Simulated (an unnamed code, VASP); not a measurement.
# Cross-check of C (Diamond) between VASP and the unnamed code

Wanted: the spread between two codes on one cell, functional and k mesh. The structure shown comes from an earlier run, which isn't shown and may have moved the atoms alone.

Calculated with the unnamed code; plane waves, with VASP 6.6.1 beside it; LDA.

## 1. The structure

It takes space group Fd-3m (No. 227, cubic). The conventional cell has a = 4.395 Å, b = 4.395 Å, c = 4.395 Å, α = 90.00°, β = 90.00°, γ = 90.00°. Nearest to C lie 4 C at 1.90 Å.

## 2. The unnamed code: elastic constants, LDA, pair 1

The unnamed code runs on its default PAW (the set named soft_2) files.

Elastic constants are differences of stresses under small strains, so they test the stress and the mesh.

input.yaml reads:

```yaml
crystal:
  lattice:
    - [0.0, 2.1976870599, 2.1976870599]
    - [2.1976870599, 0.0, 2.1976870599]
    - [2.1976870599, 2.1976870599, 0.0]
  atoms:
    - { symbol: C, position: [0.0, 0.0, 0.0] }
    - { symbol: C, position: [0.25, 0.25, 0.25] }
kpoints:
  mp_grid: { grid: [1, 1, 1] }
hamiltonian:
  xc: lda
scf:
  occupations: { method: gaussian, width: 0.02 }
output:
  forces: true
  stress: true
  eigenvalues: true
elastic:
  mode: relaxed_ion
  stencil: two_point
```

On the command line:

```console
$ dft run input.yaml --threads 4 --pin off --max-ram 8192MiB --backend cpu --events-out ev --progress --plain --runs-dir out
```

Numbers of over 12 decimals in the logs are rounded to 6 here.

Output:

```text
Engine: dft, aarch64-unknown-linux-gnu
Pseudopotentials: kind: paw
Pseudopotential: C, paw, valence charge 4, recommended cutoff 420 eV (normal), C.paw
Functional definition: SPW92
  exchange = slater_x
  correlation = pw_c
Crystal: 2 atoms, lattice volume = 21.229 Å³
Basis set: ecut = 420 eV, 411 PW (Γ)
Bands: 8, of which v1, the nominal top of the filled ones, is band 4 counted from 1 (3 counted from 0)
Symmetry: 48 space group operations
Space group: Fd-3m (ITA 227), of the structure as read, at distance tolerance 2.8e-5 Å
k-points: 1
Non-local potential: C, projectors of the file, l = 0: 2, l = 1: 2, l = 2: 1
PAW form: soft (Blöchl's): semilocal exchange-correlation on the pseudo side does not see the compensation charge
PAW frozen core: C, regenerated for the run's functional, and the local potential with it (the file was generated under x = pbe(κ = 0.804, μ = 0.219515), c = pbe(β = 0.066725))
PAW one-centre angular grid: C, 110 points (default); XC on 64 Gauss nodes
Initial density: superposition of atomic densities (neutral atoms: chi_scale 0, normalization atom), corrected by the library's trained network
Initial wavefunctions: pseudopotential atomic-orbital guess
Functional: x = slater, c = lda
SCF iter   1: F=—  HF=-462.667731 eV  |F-HF|=—  |Δ(HF+E_count)|=         —  Δρ=8.42e-2  dr2=1.10e0  ethr=1.77e-3  ⟨swp⟩=4.0  Hψ=49  notcnv=0
preconditioner: auto → none  [insulator: Δε(μ)=2.315 eV  Ē_g=7.124 eV  σ=0.020 eV  W_gap=1.00  n_scr=0 (ndim 8)  ℏωp=22.8 eV  f_vac=0.000  D(μ)=0.00/eV (n_scr^D=0)  ε∞_Penn≈11.2]
SCF iter   2: F=—  HF=-462.213293 eV  |F-HF|=—  |Δ(HF+E_count)|=   4.54e-1  Δρ=3.26e-2  dr2=1.46e-1  ethr=1.77e-3  ⟨swp⟩=2.0  Hψ=23  notcnv=0
SCF iter   3: F=—  HF=-462.151800 eV  |F-HF|=—  |Δ(HF+E_count)|=   6.15e-2  Δρ=3.92e-3  dr2=1.14e-3  ethr=1.77e-3  ⟨swp⟩=2.0  Hψ=16  notcnv=0
SCF iter   4: F=—  HF=-462.151593 eV  |F-HF|=—  |Δ(HF+E_count)|=   2.07e-4  Δρ=1.33e-4  dr2=1.05e-6  ethr=1.42e-5  ⟨swp⟩=2.0  Hψ=11  notcnv=0
SCF iter   5: F=—  HF=-462.151597 eV  |F-HF|=—  |Δ(HF+E_count)|=   3.82e-6  Δρ=1.24e-5  dr2=1.09e-8  ethr=1.32e-8  ⟨swp⟩=2.0  Hψ=12  notcnv=0
SCF iter   6: F=—  HF=-462.151597 eV  |F-HF|=—  |Δ(HF+E_count)|=   2.40e-9  Δρ=8.58e-7  dr2=1.04e-10  ethr=1.36e-10  ⟨swp⟩=2.0  Hψ=11  notcnv=0
SCF iter   7: F=-462.151597 eV  HF=-462.151597 eV  |F-HF|=2.27e-13  |Δ(HF+E_count)|=  2.36e-11  Δρ=3.51e-8  dr2=8.76e-14  ethr=1.00e-12  ⟨swp⟩=3.0  Hψ=29  notcnv=0
SCF 1 converged in 7 iterations: F = -462.151597 eV  dr2 = 8.76e-14
  greatest PAW one-centre occupation: 0.433 electrons in one spin orbital (limit 2), on the C atom at site 1 (counted from 0), in its partial waves of l = 1
Crystal: 2 atoms, lattice volume = 21.186 Å³
Symmetry: 16 space group operations
Initial density: handed on by an earlier stage of this run
Initial wavefunctions: those handed on with the density
iter 1 solved again at ethr=4.86e-7 eV; its pass at ethr=3.10e-3 eV (dr2=3.89e-5 eV) is discarded
SCF iter   1: F=—  HF=-462.151776 eV  |F-HF|=—  |Δ(HF+E_count)|=         —  Δρ=4.66e-4  dr2=3.91e-5  ethr=4.86e-7  ⟨swp⟩=2.0  Hψ=60  notcnv=0
preconditioner: auto → none  [insulator: Δε(μ)=2.442 eV  Ē_g=7.132 eV  σ=0.020 eV  W_gap=1.00  n_scr=0 (ndim 8)  ℏωp=22.8 eV  f_vac=0.000  D(μ)=0.00/eV (n_scr^D=0)  ε∞_Penn≈11.2]
SCF iter   2: F=—  HF=-462.151764 eV  |F-HF|=—  |Δ(HF+E_count)|=   1.19e-5  Δρ=1.88e-4  dr2=5.73e-6  ethr=4.86e-7  ⟨swp⟩=2.0  Hψ=12  notcnv=0
[...]
SCF 2 converged in 6 iterations: F = -462.151769 eV  dr2 = 3.39e-15
Crystal: 2 atoms, lattice volume = 21.271 Å³
[...]
preconditioner: auto → none  [insulator: Δε(μ)=2.396 eV  Ē_g=7.103 eV  σ=0.020 eV  W_gap=1.00  n_scr=0 (ndim 8)  ℏωp=22.8 eV  f_vac=0.000  D(μ)=0.00/eV (n_scr^D=0)  ε∞_Penn≈11.3]
[...]
SCF 7 converged in 6 iterations: F = -462.151619 eV  dr2 = 1.68e-18
[...]
SCF 8 converged in 6 iterations: F = -462.151614 eV  dr2 = 3.03e-14
relax step   1: F+E_penalty+E_count = -462.15161385 eV  Δ(F+E_penalty+E_count) = +0.000e0 eV  max|allowed force component| = 1.991e-2 eV/Å  Δτ_max = 0.0000 Å  (6 SCF iters, accepted)
[...]
SCF 9 converged in 10 iterations: F = -462.151619 eV  dr2 = 2.92e-22
relax step   2: F+E_penalty+E_count = -462.15161940 eV  Δ(F+E_penalty+E_count) = -5.550e-6 eV  max|allowed force component| = 2.124e-7 eV/Å  Δτ_max = 0.0003 Å  (10 SCF iters, accepted)
[...]
SCF iter   1: F=—  HF=-462.151619 eV  |F-HF|=—  |Δ(HF+E_count)|=         —  Δρ=7.04e-10  dr2=3.71e-17  ethr=1.00e-12  ⟨swp⟩=1.0  Hψ=54  notcnv=0
iter 2 did not close the SCF: its close was put off for the readings that it lacked (scf_convergence_deferred on its scf_iter line)
SCF iter   2: F=-462.151619 eV  HF=-462.151619 eV  |F-HF|=1.14e-13  |Δ(HF+E_count)|=  1.14e-13  Δρ=3.18e-10  dr2=8.70e-18  ethr=1.25e-15 (applied; sched 1.00e-12)  ⟨swp⟩=1.0  Hψ=8  notcnv=0
iter 3 did not close the SCF: its close was put off for the readings that it lacked (scf_convergence_deferred on its scf_iter line)
SCF iter   3: F=-462.151619 eV  HF=-462.151619 eV  |F-HF|=1.14e-13  |Δ(HF+E_count)|=  5.68e-14  Δρ=2.54e-10  dr2=4.77e-18  ethr=1.25e-15 (applied; sched 1.00e-12)  ⟨swp⟩=1.0  Hψ=8  notcnv=0
iter 4 did not close the SCF: its close was put off for the readings that it lacked (scf_convergence_deferred on its scf_iter line)
SCF iter   4: F=-462.151619 eV  HF=-462.151619 eV  |F-HF|=1.14e-13  |Δ(HF+E_count)|=  5.68e-14  Δρ=2.13e-10  dr2=3.36e-18  ethr=1.25e-15 (applied; sched 1.00e-12)  ⟨swp⟩=1.0  Hψ=8  notcnv=0
iter 5 did not close the SCF: its close was put off for the readings that it lacked (scf_convergence_deferred on its scf_iter line)
SCF iter   5: F=-462.151619 eV  HF=-462.151619 eV  |F-HF|=0.00e0  |Δ(HF+E_count)|=    0.00e0  Δρ=1.31e-10  dr2=1.27e-18  ethr=1.25e-15 (applied; sched 1.00e-12)  ⟨swp⟩=1.0  Hψ=8  notcnv=0
SCF iter   6: F=-462.151619 eV  HF=-462.151619 eV  |F-HF|=1.14e-13  |Δ(HF+E_count)|=  1.14e-13  Δρ=1.03e-10  dr2=7.94e-19  ethr=1.00e-12  ⟨swp⟩=1.0  Hψ=20  notcnv=0
SCF 10 converged in 6 iterations: F = -462.151619 eV  dr2 = 7.94e-19
SCF converged after 7 iterations
Free energy (F): -462.151597 eV
Harris-Foulkes:  -462.151597 eV  (|F-HF|=2.27e-13)
Internal energy: -462.151597 eV  (E = F + TS)
E sigma→0 (E₀):  -462.151597 eV
Fermi energy:    6.865358 eV
--- Per-component energies (eV) ---
  E_band       = 14.990687
  E_kinetic    = 193.699202
  E_local      = -197.841824  (includes V_loc(G=0)·N_el)
  E_nonlocal   = 47.333074
  E_hartree    = 47.532877
  E_xc         = -85.341737
  E_vxc        = -105.733367  (∫ρ·V_xc dr)
  E_paw        = -185.296650  (= ΣΔE_a)
  E_vpaw       = -17.532197  (= ΣTr[D̂ρ^β])
  E_aug_tail   = 0.000044  (compensation charges beyond the density's cutoff)
  E_ewald      = -282.362247
  E_core_change = 0.125665  (= ΣΔE_core)
  E_smearing   = -0.000000  (= −TS)
  E_closure    = 0.000000  (closes the sum)
  Σ components = -462.151597   (vs F -462.151597, Δ=0.00e0)
--- Forces (eV/Å), atoms counted from 1 ---
  atom   1  C     -0.00000000     0.00000000     0.00000000
  atom   2  C      0.00000000     0.00000000     0.00000000
  max |Σ_I F_I| component: 1.79e-24 eV/Å
--- Stress (GPa, compression-positive) ---
       -0.003045       0.000000       0.000000
       -0.000000      -0.003045       0.000000
       -0.000000      -0.000000      -0.003045
  P = ⅓ Tr σ = -0.0030 GPa (-0.030 kbar)
--- Band table (eV) ---
  k-point 0: bands = ["-9.4583", "5.6512", "5.6512", "5.6512", "8.0793", "9.2953", "9.2953", "9.2953"]
--- Elastic constants: 2 strain directions × 2 members + reference (group order 48) ---
  dense FFT box of the reference and of every strained cell: 24×24×24
  strains applied: 11, 23; error gains: componentwise 1.00 (the most a stress slope's error grows in a printed constant), spectral 1.73 (1 for all six strains in a standard setting)
  C = ∂σ_k/∂η_j (tension-positive GPa; Voigt order 11 22 33 23 13 12):
       204.399    139.974    139.974     -0.000     -0.000      0.000
       139.974    204.399    139.974      0.000     -0.000     -0.000
       139.974    139.974    204.399      0.000     -0.000     -0.000
         0.000     -0.000     -0.000    -90.190     -0.000      0.000
        -0.000     -0.000      0.000      0.000    -90.190      0.000
        -0.000     -0.000     -0.000      0.000      0.000    -90.190
  reference stress σ⁰ (GPa):      0.003      0.003      0.003     -0.000     -0.000     -0.000
  C* (energy form; C + prestress term) asymmetry max|C*_kj − C*_jk| = 8.527e-14 GPa — a small one proves nothing (zero by symmetry where the batch's group is 432, −43m or m−3m); a large one is finite-difference/SCF noise where every solve meets its electron count
  moduli (Voigt/Reuss/Hill, GPa): K = 161.45/161.45/161.45   G = -41.23/173.46/66.12   E = 174.53   ν = 0.320
  mechanically stable: NO (min eigenvalue of sym C = -90.19 GPa)
  strain η (Voigt 11):  stress-route row diagonal C_11 = 204.40 GPa, energy-path curvature d²(F+E_count+ΔE)/dδ²/Ω₀ = 196.26 GPa
         δ    σ_11 (GPa)             F (eV)   n_scf  n_hpsi   n_pw
    -2.000e-3      -0.4057        -462.1517692       6     137    411   relax 0 steps, max|allowed force component| 1.65e-24 eV/Å
     2.000e-3       0.4119        -462.1513108       4     108    411   relax 0 steps, max|allowed force component| 3.52e-24 eV/Å
  strain η (Voigt 23):  stress-route row diagonal C_44 = -90.19 GPa, energy-path curvature d²(F+E_count+ΔE)/dδ²/Ω₀ = -91.29 GPa
         δ    σ_23 (GPa)             F (eV)   n_scf  n_hpsi   n_pw
    -2.000e-3       0.1804        -462.1516194       6     118    411   relax 3 steps, max|allowed force component| 1.05e-7 eV/Å
     2.000e-3      -0.1804        -462.1516194       6     118    411   relax 2 steps, max|allowed force component| 2.12e-7 eV/Å
```

It took 0.9 s on 4 threads of Arm Neoverse V1, shared host; peak memory 0.24 GiB.

## Rerun: too coarse a k mesh for elastic constants

The run discussed here is from a later part, so its input isn't shown above.

The elastic constants of VASP's elastic run of C at LDA with a volume of 10.61 Å³ an atom come from the Γ point alone. They are small differences of stresses, which magnify any error of sampling. VASP doesn't warn of that. The tensor has a negative eigenvalue, which would make the crystal mechanically unstable.

Below, "first run" is VASP's elastic run of C at LDA with a volume of 10.61 Å³ an atom. The reruns have denser meshes. The cell needs mending first: a single point on an 18×18×18 mesh shows a stress of up to 82.8 GPa on it. It is relaxed there (ISIF = 3; 2 runs), which takes its volume from 10.61 to 5.52 Å³ an atom, and the series runs on that cell. The relaxation frees the cell's shape and the atoms too, within their symmetry. So the new constants are those of the relaxed structure (space group No. 227), which lies 2.302 eV an atom below the first run's on that mesh, and needn't be the material's lowest. Changes from the first run's INCAR to the rerun's:

```diff
+KPAR = 4
```

The rerun's KPOINTS:

```
Automatic mesh
0
Gamma
14 14 14
0 0 0
```

KPAR sets how the ranks divide the work, and VASP may round the number of bands up to suit it. The runs side by side:

| run | k mesh | volume (Å³/atom) | C11 (GPa) | C12 (GPa) | C44 (GPa) |
| --- | --- | --- | --- | --- | --- |
| first run | 1×1×1 | 10.61 | 204.2 | 139.6 | -88.4 |
| the same again | 1×1×1 | 10.61 | 204.2 | 139.6 | -88.4 |
| test | 12×12×12 | 5.52 | 1099.9 | 147.7 | 592.0 |
| rerun | 14×14×14 | 5.52 | 1099.9 | 147.7 | 592.0 |

The last two rows agree within 0.1 GPa, so the tabulated values have converged to about that. The first run was on 1 MPI rank of Intel Xeon Platinum 8259CL at 2.50GHz (Skylake/Cascade Lake), shared host. The later ones used another build of VASP 6.6.1, on AMD EPYC (Zen 3, Zen 4 and Zen 5) in virtual machines on shared hosts.

C11 goes from 204.2 to 1099.9 GPa and C44 goes from -88.4 to 592.0 GPa. The rerun's tensor is that of a stable crystal, so the instability came from the set-up. The first constants, modes and cell are no properties of C. The unnamed code's run of that pair had the same setting and wasn't repeated, so the pair only shows how the two programs differ on such a set-up.

(Continued in part 2 of 3.)

[Lines on the potential files, build, host, timing and source positions are cut from VASP's logs without a mark.]

[Logs are printed without paths, hosts, clocks, repeated set-up lines and the standing remarks that a program may print on its own settings, such as how far it seeks lower states.]

[Hosts, paths, dates, database ids (printed as entryN), source tags and the programs' standing remarks are cut or masked in the printed files.]

[VASP runs that did not converge can be left out without a line of their own.]
